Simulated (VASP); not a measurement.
Crystal: Zn.

```
Zn
1.0
     2.62000    0.00000    0.00000
    -1.31000    2.26899    0.00000
     0.00000    0.00000    4.80000
Zn
2
Direct
  0.33333 0.66667 0.25000
  0.66667 0.33333 0.75000
```

```yaml
Program: VASP 6.6.1
Task: relaxation of cell and atoms
Functional: PBE
Potentials_or_basis: VASP PAW PBE potentials, recommended
Cutoff: 230 eV
k_mesh: 18 × 18 × 10
Occupations: methfessel-paxton, width 0.1 eV
Spin: no spin polarisation
```

At the start: pressure -22.5 GPa; volume 14.27 Å³/atom.

**Question.** How do energy, volume and symmetry change on relaxing?

**Answer.** After 10 steps the energy has fallen by 84.5 meV/atom and the volume is 13.06 Å³/atom (-8.5 %); space group P6_3/mmc (No. 194).

Step by step:
```csv
step,energy change (eV),largest force (eV/Å),pressure (GPa),volume (Å³)
1,0.0000,0.0000,-22.46,28.53
2,0.8070,0.0000,67.73,21.05
3,-0.1673,0.0000,-1.10,26.29
4,-0.1676,0.0000,-0.01,26.18
5,-0.1676,0.0000,-0.47,26.22
6,-0.1683,0.0000,-0.46,26.21
7,-0.1690,0.0000,-0.50,26.18
8,-0.1690,0.0000,-0.51,26.18
9,-0.1684,0.0000,1.44,25.98
10,-0.1691,0.0000,0.01,26.12
```

Final structure:
```
CELL_PARAMETERS angstrom
2.55636 0.00000 0.00000
-1.27818 2.21388 0.00000
0.00000 0.00000 4.61587
ATOMIC_POSITIONS crystal
Zn 0.33333 0.66667 0.25000
Zn 0.66667 0.33333 0.75000
```

Cost: the PBE cell relaxation behind this (2 atoms in its input) took 71 s (wall time) on one MPI rank of Intel Xeon 6975P-C (Granite Rapids). Launch command: `mpirun -np 1 vasp_std > vasp.out`. The host was shared with other jobs, which can slow a run.

Follow-up:

There is a fault in the input of the VASP run above. ENCUT = 230 eV lies below the default cutoff (ENMAX) of the Zn potential. An incomplete basis shows most in the stress, where it acts as a false pressure (Pulay stress), and so also in a relaxed cell. The usual choice for stresses is about 1.3 times the largest ENMAX.

The run was repeated with this line in the INCAR, and nothing else changed:

```
ENCUT = 360
```

|  | first run | second run |
| --- | --- | --- |
| relaxed volume per atom (Å³) | 13.06 | 15.30 |
| relaxed length of the first cell vector (Å) | 2.556 | 2.634 |
| relaxed length of the third cell vector (Å) | 4.616 | 5.093 |

With the change the relaxed volume per atom grows by 2.24 Å³ (17 %). As far as this setting goes, the second run's values are the better ones. But the second run ends far from its input cell, whose plane waves it kept, so it should be relaxed again from there. The other settings and the input cell are as before, and weren't tested.

Both runs used VASP 6.6.1, the later one in a build with local bug fixes that don't change this comparison. The second took 101 s on one core of an Intel Xeon 6975P-C, on a shared host.
